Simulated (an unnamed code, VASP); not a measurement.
# MoS2 in two plane-wave programs

Wanted: the spread between two codes on one cell, functional and k mesh. The cell is taken from a series of runs on this material, whose earlier steps may have relaxed, scaled, displaced or heated it; both programs get it as it stands.

Calculated with the unnamed code; plane waves, with VASP 6.6.1 beside it; G0W0 gap at PBE.

## 1. The starting structure

It takes space group P6_3/mmc (No. 194, hexagonal). Conventional cell: a = 3.149 Å, b = 3.149 Å, c = 12.090 Å, α = 90.00°, β = 90.00°, γ = 120.00°. Mo has 6 S at 2.40 Å nearest. S has 3 Mo at 2.40 Å nearest. Farther neighbours and most contacts between anions are not listed.

Coordinates:

```cif
data_structure
_symmetry_space_group_name_H-M 'P6_3/mmc'
_symmetry_Int_Tables_number 194
_cell_length_a 3.1492
_cell_length_b 3.1492
_cell_length_c 12.0905
_cell_angle_alpha 90.000
_cell_angle_beta 90.000
_cell_angle_gamma 120.000
_cell_volume 103.85
loop_
_atom_site_label
_atom_site_type_symbol
_atom_site_symmetry_multiplicity
_atom_site_Wyckoff_symbol
_atom_site_fract_x
_atom_site_fract_y
_atom_site_fract_z
_atom_site_occupancy
Mo1 Mo 2 c 0.33333 0.66667 0.25000 1
S1 S 4 f 0.33333 0.66667 0.62049 1
```

## 2. VASP: G0W0 gap, PBE

Quasiparticle shifts depend on high empty states and on the cores, so they are the hardest test of two PAW sets.

Lines of VASP's logs that name or quote its potential files are left out.

The run reads the wave functions of an earlier VASP run, which isn't shown here.

The input, INCAR:

```
SYSTEM = MoS2
PREC = Accurate
ENCUT = 370
ISMEAR = 0
SIGMA = 0.01
LREAL = .FALSE.
GGA = PE
NBANDS = 208
LASPH = .TRUE.
ALGO = EVGW0
NELMGW = 1
ENCUTGW = 80
NOMEGA = 64
PRECFOCK = Fast
NBANDSGW = 40
LWAVE = .FALSE.
LCHARG = .FALSE.
```

The input, POSCAR:

```
MoS2
1.0
    3.1492421942      0.0000000000      0.0000000000
   -1.5746210971      2.7273237428      0.0000000000
    0.0000000000      0.0000000000     12.0904894332
Mo S
2 4
Direct
    0.3333333333      0.6666666667      0.2500000000
    0.6666666667      0.3333333333      0.7500000000
    0.3333333333      0.6666666667      0.6204915660
    0.6666666667      0.3333333333      0.1204915660
    0.3333333333      0.6666666667      0.8795084340
    0.6666666667      0.3333333333      0.3795084340
```

The input, KPOINTS:

```
Automatic mesh
0
Gamma
6 6 2
0 0 0
```

PAW data sets: Mo_sv_GW and S_GW (PBE family, release 64).

Launch:

```bash
$ mpirun -np 8 vasp_std
```

Numbers of over 12 decimals in the logs are rounded to 6 here.

Log:

```text
[banner, memory and clock lines left out]
running    8 mpi-ranks, on    1 nodes
 distrk:  each k-point on    8 cores,    1 groups
 distr:  one band on    1 cores,    8 groups

 POSCAR found type information on POSCAR MoS
 POSCAR found :  2 types and       6 ions
|                                                                             |
|           W    W    AA    RRRRR   N    N  II  N    N   GGGG   !!!           |
|           W    W   A  A   R    R  NN   N  II  NN   N  G    G  !!!           |
|           W    W  A    A  R    R  N N  N  II  N N  N  G       !!!           |
|           W WW W  AAAAAA  RRRRR   N  N N  II  N  N N  G  GGG   !            |
|           WW  WW  A    A  R   R   N   NN  II  N   NN  G    G                |
|           W    W  A    A  R    R  N    N  II  N    N   GGGG   !!!           |
|                                                                             |
|     For optimal performance we recommend to set                             |
|       NCORE = 2 up to number-of-cores-per-socket                            |
|     NCORE specifies how many cores store one orbital (NPAR=cpu/NCORE).      |
|     This setting can greatly improve the performance of VASP for DFT.       |
|     The default, NCORE=1 might be grossly inefficient on modern             |
|     multi-core architectures or massively parallel machines. Do your [...]  |
|     Unfortunately you need to use the default for GW and RPA                |
|     calculations (for HF NCORE is supported but not extensively tested      |
|     yet).                                                                   |
|                                                                             |

|                                                                             |
|           W    W    AA    RRRRR   N    N  II  N    N   GGGG   !!!           |
|           W    W   A  A   R    R  NN   N  II  NN   N  G    G  !!!           |
|           W    W  A    A  R    R  N N  N  II  N N  N  G       !!!           |
|           W WW W  AAAAAA  RRRRR   N  N N  II  N  N N  G  GGG   !            |
|           WW  WW  A    A  R   R   N   NN  II  N   NN  G    G                |
|           W    W  A    A  R    R  N    N  II  N    N   GGGG   !!!           |
|                                                                             |
|     The default for ENCUTGWSOFT is different in this version of VASP.       |
|     please manually set ENCUTGWSOFT =80 in the INCAR file.                  |
|                                                                             |

 LDA part: xc-table for (Slater+PW92), standard interpolation
 found WAVECAR, reading the header
 POSCAR, INCAR and KPOINTS ok, starting setup
 FFT: planning ... GRIDC
 FFT: planning ... GRID_SOFT
 FFT: planning ... GRID
 reading WAVECAR
 the WAVECAR file was read successfully
 initial charge from wavefunction

 The Fermi energy was updated, please check that it is located mid-gap
 values below the HOMO (VB) or above the LUMO (CB) will cause erroneous energies
 E-fermi :   8.3198

 calculate exact exchange contribution
 the WAVEDER file was read successfully
|                                                                             |
|           W    W    AA    RRRRR   N    N  II  N    N   GGGG   !!!           |
|           W    W   A  A   R    R  NN   N  II  NN   N  G    G  !!!           |
|           W    W  A    A  R    R  N N  N  II  N N  N  G       !!!           |
|           W WW W  AAAAAA  RRRRR   N  N N  II  N  N N  G  GGG   !            |
|           WW  WW  A    A  R   R   N   NN  II  N   NN  G    G                |
|           W    W  A    A  R    R  N    N  II  N    N   GGGG   !!!           |
|                                                                             |
|     Automatic setting of frequency mesh for GW failed. Frequency mesh       |
|     properly not suitable for determining QP energies. Consider             |
|     increasing number of kpoints.                                           |
|                                                                             |

energies w=
    0.000    0.000    0.691    0.000    1.381    0.000    2.067    0.000
    2.749    0.000    3.425    0.000    4.093    0.000    4.754    0.000
    5.407    0.000    6.050    0.000    6.685    0.000    7.311    0.000
    7.928    0.000    8.537    0.000    9.138    0.000    9.732    0.000
   10.320    0.000   10.903    0.000   11.481    0.000   12.057    0.000
   12.630    0.000   13.203    0.000   13.777    0.000   14.353    0.000
   14.932    0.000   15.517    0.000   16.107    0.000   16.707    0.000
   17.317    0.000   17.940    0.000   18.577    0.000   19.231    0.000
   19.906    0.000   20.604    0.000   21.328    0.000   22.082    0.000
   22.871    0.000   23.699    0.000   24.571    0.000   25.495    0.000
   26.479    0.000   27.530    0.000   28.659    0.000   29.878    0.000
   31.202    0.000   32.649    0.000   34.241    0.000   36.004    0.000
   37.972    0.000   40.185    0.000   42.697    0.000   45.580    0.000
   48.922    0.000   52.849    0.000   57.532    0.000   63.212    0.000
   70.246    0.000   79.182    0.000   90.900    0.000  106.921    0.000
  130.111    0.000  166.592    0.000  232.212    0.000  384.568    0.000
 responsefunction array rank=     184
 LDA part: xc-table for (Slater+PW92), standard interpolation

 allocating   8 responsefunctions rank=   184
 shmem allocating  64 responsefunctions rank=   184
 response function shared by NCSHMEM nodes    1
 Doing            8  frequencies on each core in blocks of           64
NQ=   1    0.0000    0.0000    0.0000,
|.........|.........|.........|.........|.........|.........|.........|.........
 performed        914000 updates of chi_q(r,r)
 total number of BLAS operations        189.61 Gflops
NQ=   2    0.1667    0.0000    0.0000,
|.........|.........|.........|.........|.........|.........|.........|.........
 performed       2593000 updates of chi_q(r,r)
 total number of BLAS operations        605.88 Gflops
NQ=   3    0.3333    0.0000    0.0000,
|.........|.........|.........|.........|.........|.........|.........|.........
 performed       4272000 updates of chi_q(r,r)
 total number of BLAS operations       1012.74 Gflops
NQ=   4    0.5000    0.0000    0.0000,
|.........|.........|.........|.........|.........|.........|.........|.........
 performed       5519000 updates of chi_q(r,r)
 total number of BLAS operations       1287.68 Gflops
NQ=   5    0.1667    0.1667    0.0000,
|.........|.........|.........|.........|.........|.........|.........|.........
 performed       7198000 updates of chi_q(r,r)
 total number of BLAS operations       1676.05 Gflops
NQ=   6    0.3333    0.1667    0.0000,
|.........|.........|.........|.........|.........|.........|.........|.........
 performed       9077000 updates of chi_q(r,r)
 total number of BLAS operations       2100.42 Gflops
NQ=   7    0.3333    0.3333    0.0000,
|.........|.........|.........|.........|.........|.........|.........|.........
 performed      10157000 updates of chi_q(r,r)
 total number of BLAS operations       2327.33 Gflops
NQ=   8    0.0000    0.0000    0.5000,
|.........|.........|.........|.........|.........|.........|.........|.........
 performed      11071000 updates of chi_q(r,r)
 total number of BLAS operations       2519.31 Gflops
NQ=   9    0.1667    0.0000    0.5000,
|.........|.........|.........|.........|.........|.........|.........|.........
 performed      12750000 updates of chi_q(r,r)
 total number of BLAS operations       2907.68 Gflops
NQ=  10    0.3333    0.0000    0.5000,
|.........|.........|.........|.........|.........|.........|.........|.........
 performed      14429000 updates of chi_q(r,r)
 total number of BLAS operations       3296.05 Gflops
NQ=  11    0.5000    0.0000    0.5000,
|.........|.........|.........|.........|.........|.........|.........|.........
 performed      15676000 updates of chi_q(r,r)
 total number of BLAS operations       3619.32 Gflops
NQ=  12    0.1667    0.1667    0.5000,
|.........|.........|.........|.........|.........|.........|.........|.........
 performed      17355000 updates of chi_q(r,r)
 total number of BLAS operations       4007.69 Gflops
NQ=  13    0.3333    0.1667    0.5000,
|.........|.........|.........|.........|.........|.........|.........|.........
 performed      19234000 updates of chi_q(r,r)
 total number of BLAS operations       4422.02 Gflops
NQ=  14    0.3333    0.3333    0.5000,
|.........|.........|.........|.........|.........|.........|.........|.........
 performed      20314000 updates of chi_q(r,r)
 total number of BLAS operations       4648.93 Gflops
 resolving degeneracies of screened two electron integrals

 calculate QP shifts <psi_nk| G(iteration)W_0 |psi_nk>: iteration 1
 entering main loop
```

OUTCAR, selected parts (step 2):

```text
ion  position               nearest neighbor table
   1  0.333  0.667  0.250-   4 2.40   6 2.40   4 2.40   6 2.40   4 2.40   6 2.40
   2  0.667  0.333  0.750-   3 2.40   5 2.40   3 2.40   5 2.40   3 2.40   5 2.40
   3  0.333  0.667  0.620-   2 2.40   2 2.40   2 2.40
   4  0.667  0.333  0.120-   1 2.40   1 2.40   1 2.40
   5  0.333  0.667  0.880-   2 2.40   2 2.40   2 2.40
   6  0.667  0.333  0.380-   1 2.40   1 2.40   1 2.40

  LATTYP: Found a hexagonal cell.
 ALAT       =     3.1492421942
 C/A-ratio  =     3.8391742164

 Subroutine GETGRP returns: Found 24 space group operations
 (whereof 12 operations were pure point group operations)

The static configuration has the point symmetry D_3d.
 The point group associated with its full space group is D_6h.

 Found     14 irreducible k-points:

   k-points           NKPTS =     14   k-points in BZ     NKDIM =     72   number of bands    NBANDS=    208

   dimension x,y,z NGX =    20 NGY =   20 NGZ =   80
   dimension x,y,z NGXF=    40 NGYF=   40 NGZF=  160

   ENCUT  =  370.0 eV  27.19 Ry    5.21 a.u.   4.94  4.94 18.96*2*pi/ulx,y,z

   NELECT =      52.0000    total number of electrons

  energy-cutoff  :      370.00
  volume of cell :      103.85
      direct lattice vectors                 reciprocal lattice vectors
     3.149242194  0.000000000  0.000000000     0.317536708  0.183329904  0.000000000
    -1.574621097  2.727323743  0.000000000     0.000000000  0.366659808  0.000000000
     0.000000000  0.000000000 12.090489433     0.000000000  0.000000000  0.082709638

 k-points in reciprocal lattice and weights: Automatic mesh
   0.00000000  0.00000000  0.00000000       0.014
   0.16666667  0.00000000  0.00000000       0.083
   0.33333333  0.00000000  0.00000000       0.083
   0.50000000  0.00000000  0.00000000       0.042
   0.16666667  0.16666667  0.00000000       0.083
   0.33333333  0.16666667  0.00000000       0.167
   0.33333333  0.33333333  0.00000000       0.028
   0.00000000  0.00000000  0.50000000       0.014
   0.16666667  0.00000000  0.50000000       0.083
[...]
0.33333333  0.16666667  0.50000000       0.167
   0.33333333  0.33333333  0.50000000       0.028

 E-fermi :   8.3198

 QP shifts <psi_nk| G(iteration)W_0 |psi_nk>: iteration 1
 for sc-GW calculations column KS-energies equals QP-energies in previous step
 and V_xc(KS)=  KS-energies - (<T + V_ion + V_H > + <T+V_H+V_ion>^1  + <V_x>^1)
 k-point   1 :       0.0000    0.0000    0.0000
  band No.  KS-energies  QP-energies   sigma(KS)   V_xc(KS)     V^pw_x(r,r')   Z            occupation Imag(sigma)
    ...
     23       5.7629       5.8968     -15.9502     -16.1283     -17.7268       0.7515       2.0000       0.1856
     24       6.6424       6.7635     -15.1994     -15.3608     -16.5013       0.7507       2.0000       0.1689
     25       6.8182       6.6730     -14.0845     -13.8936     -16.2189       0.7609       2.0000       0.1838
     26       7.9274       8.1549     -16.0015     -16.3040     -16.8333       0.7520       2.0000       0.1038
     27      10.0060      10.7259     -14.7094     -15.6649     -10.9275       0.7535       0.0000      -0.2147
     28      10.0060      10.7259     -14.7094     -15.6649     -10.9275       0.7535       0.0000      -0.2147
     29      10.0412      10.7492     -14.5951     -15.5350     -10.7867       0.7532       0.0000      -0.2172
     30      10.0412      10.7492     -14.5951     -15.5350     -10.7867       0.7532       0.0000      -0.2172
    ...

 k-point   2 :       0.1667    0.0000    0.0000
  band No.  KS-energies  QP-energies   sigma(KS)   V_xc(KS)     V^pw_x(r,r')   Z            occupation Imag(sigma)
    ...
     23       5.7994       5.6677     -14.1783     -14.0038     -16.3801       0.7551       2.0000       0.2084
     24       6.6302       6.7776     -15.4742     -15.6711     -16.8350       0.7489       2.0000       0.1686
     25       6.7631       6.6318     -14.0588     -13.8855     -16.1879       0.7579       2.0000       0.1825
     26       7.0858       7.2507     -15.5238     -15.7431     -16.7221       0.7517       2.0000       0.1416
     27       9.3835      10.0018     -14.4538     -15.2746     -10.8594       0.7533       0.0000      -0.1997
     28       9.7237      10.3825     -14.7478     -15.6285     -11.1752       0.7481       0.0000      -0.2137
     29       9.7765      10.5273     -14.9665     -15.9572     -11.0017       0.7579       0.0000      -0.2123
     30       9.9822      10.6633     -15.0838     -15.9965     -11.3157       0.7463       0.0000      -0.2380
    ...

 k-point   3 :       0.3333    0.0000    0.0000
  band No.  KS-energies  QP-energies   sigma(KS)   V_xc(KS)     V^pw_x(r,r')   Z            occupation Imag(sigma)
    ...
     23       5.8256       5.6842     -14.2431     -14.0538     -16.6967       0.7472       2.0000       0.2302
     24       5.9567       5.9487     -15.0327     -15.0221     -17.1678       0.7524       2.0000       0.2049
     25       6.0107       6.0668     -14.8180     -14.8925     -16.3917       0.7526       2.0000       0.1978
     26       6.3183       6.4174     -15.2434     -15.3755     -16.7604       0.7504       2.0000       0.1816
     27       9.2590       9.9446     -15.2320     -16.1449     -11.4351       0.7509       0.0000      -0.2067
     28       9.3804      10.1509     -15.9784     -17.0125     -12.1962       0.7450       0.0000      -0.2126
     29       9.5767      10.3537     -16.0621     -17.1076     -12.2186       0.7432       0.0000      -0.2245
     30      10.0452      10.7913     -15.7863     -16.7898     -11.7327       0.7435       0.0000      -0.2581
    ...

 k-point   4 :       0.5000    0.0000    0.0000
  band No.  KS-energies  QP-energies   sigma(KS)   V_xc(KS)     V^pw_x(r,r')   Z            occupation Imag(sigma)
    ...
     23       6.1349       6.0245     -14.2037     -14.0576     -16.3931       0.7554       2.0000       0.1985
     24       6.3909       6.3162     -14.4463     -14.3475     -16.5292       0.7571       2.0000       0.1852
     25       6.4315       6.3528     -14.0687     -13.9655     -15.6171       0.7621       2.0000       0.1694
     26       6.5837       6.6128     -14.7745     -14.8130     -16.2223       0.7569       2.0000       0.1634
     27       9.5327      10.4226     -17.2495     -18.4555     -13.1441       0.7379       0.0000      -0.2376
     28       9.5886      10.4737     -17.2275     -18.4299     -13.0904       0.7360       0.0000      -0.2424
     29       9.9048      10.7045     -16.4282     -17.5100     -12.1626       0.7392       0.0000      -0.2660
     30      10.2191      11.0570     -16.8857     -18.0239     -12.4816       0.7361       0.0000      -0.2939
    ...

[... 4 further parts left out ...]
```

This run has no spin polarisation, so a moment on Mo, if there is one, isn't seen.

## A fault in the set-up: too few frequencies

One thing was left open. The log of VASP's run of step 2 says:

```text
 -----------------------------------------------------------------------------
|                                                                             |
|           W    W    AA    RRRRR   N    N  II  N    N   GGGG   !!!           |
|           W    W   A  A   R    R  NN   N  II  NN   N  G    G  !!!           |
|           W    W  A    A  R    R  N N  N  II  N N  N  G       !!!           |
|           W WW W  AAAAAA  RRRRR   N  N N  II  N  N N  G  GGG   !            |
|           WW  WW  A    A  R   R   N   NN  II  N   NN  G    G                |
|           W    W  A    A  R    R  N    N  II  N    N   GGGG   !!!           |
|                                                                             |
|     Automatic setting of frequency mesh for GW failed. Frequency mesh       |
|     properly not suitable for determining QP energies. Consider             |
|     increasing number of kpoints.                                           |
|                                                                             |
 -----------------------------------------------------------------------------
```

NOMEGA = 64 has to cover frequencies up to 385 eV, and near 10 eV its points are 0.59 eV apart. Its first step, 0.69 eV, is too large beside a starting gap of 0.78 eV. The warning suggests more k points, but the grid itself can be refined on the same mesh. A coarse grid also brings a wide broadening, because the default CSHIFT goes as OMEGAMAX/NOMEGA, and that shifts the quasiparticle levels.

The rerun takes more frequencies, sets the end of the grid's dense part (OMEGAMAX), and fixes CSHIFT so that grid and broadening can be tested one at a time. After a fresh ground state and empty bands, the GW step runs with these changes:

```diff
-NOMEGA = 64
+NOMEGA = 384
+MAXMEM = 1400
+OMEGAMAX = 30
+CSHIFT = 0.2
```

MAXMEM only caps each rank's memory. Started by `mpirun -np 16 vasp_std`, it gives these band edges in OUTCAR:

```text
 k-point   1 :       0.0000    0.0000    0.0000
  band No.  KS-energies  QP-energies   sigma(KS)   V_xc(KS)     V^pw_x(r,r')   Z            occupation Imag(sigma)
    ...
     26       7.9274       8.1744     -15.9732     -16.3040     -16.8333       0.7465       2.0000       0.0198
    ...
 k-point   5 :       0.1667    0.1667    0.0000
  band No.  KS-energies  QP-energies   sigma(KS)   V_xc(KS)     V^pw_x(r,r')   Z            occupation Imag(sigma)
    ...
     27       8.7121       9.2428     -14.3652     -15.0685     -10.8931       0.7546       0.0000      -0.0342
```

The series that tests it:

| run | NOMEGA | OMEGAMAX (eV) | CSHIFT (eV) | spacing near 10 eV (eV) | grid warning | gap (eV) |
| --- | --- | --- | --- | --- | --- | --- |
| first run | 64 | default | default | 0.59 | yes | 1.143 |
| the same again | 64 | default | default | 0.59 | yes | 1.143 |
| test | 192 | 30 | 0.4 | 0.31 | no | 1.081 |
| test | 192 | 30 | 0.2 | 0.31 | no | 1.070 |
| rerun | 384 | 30 | 0.2 | 0.15 | no | 1.068 |

Doubling the grid from 192 to 384 points moves the gap by 1 meV, and the warning is gone. Halving the broadening from 0.4 to 0.2 eV moves it by 11 meV. The rerun is thus converged in the frequency integration to about 0.02 eV. Differences are taken before rounding. The first run was on 8 MPI ranks of Intel Xeon 6975P-C (Granite Rapids), shared host. The new runs used another build of VASP 6.6.1, on 16 MPI ranks of AMD EPYC (Zen 3) in a virtual machine, shared host.

The quasiparticle gap on this mesh is 1.07 eV, not 1.14 eV: the first grid put it 0.07 eV (7 %) too high. The smallest direct gap goes from 2.20 to 2.13 eV. Anything else that rests on VASP's first quasiparticle levels still carries the first grid's error. The reruns keep the bands, response cutoff and k mesh of the first, so they say nothing about convergence in those.

(Part 1 of 2 ends here.)

[Lines on the potential files, build, host, timing and source positions are cut from VASP's logs without a mark.]

[Logs are printed without paths, hosts, clocks, repeated set-up lines and the standing remarks that a program may print on its own settings, such as how far it seeks lower states.]

[Hosts, paths, dates, database ids (printed as entryN), source tags and the programs' standing remarks are cut or masked in the printed files.]
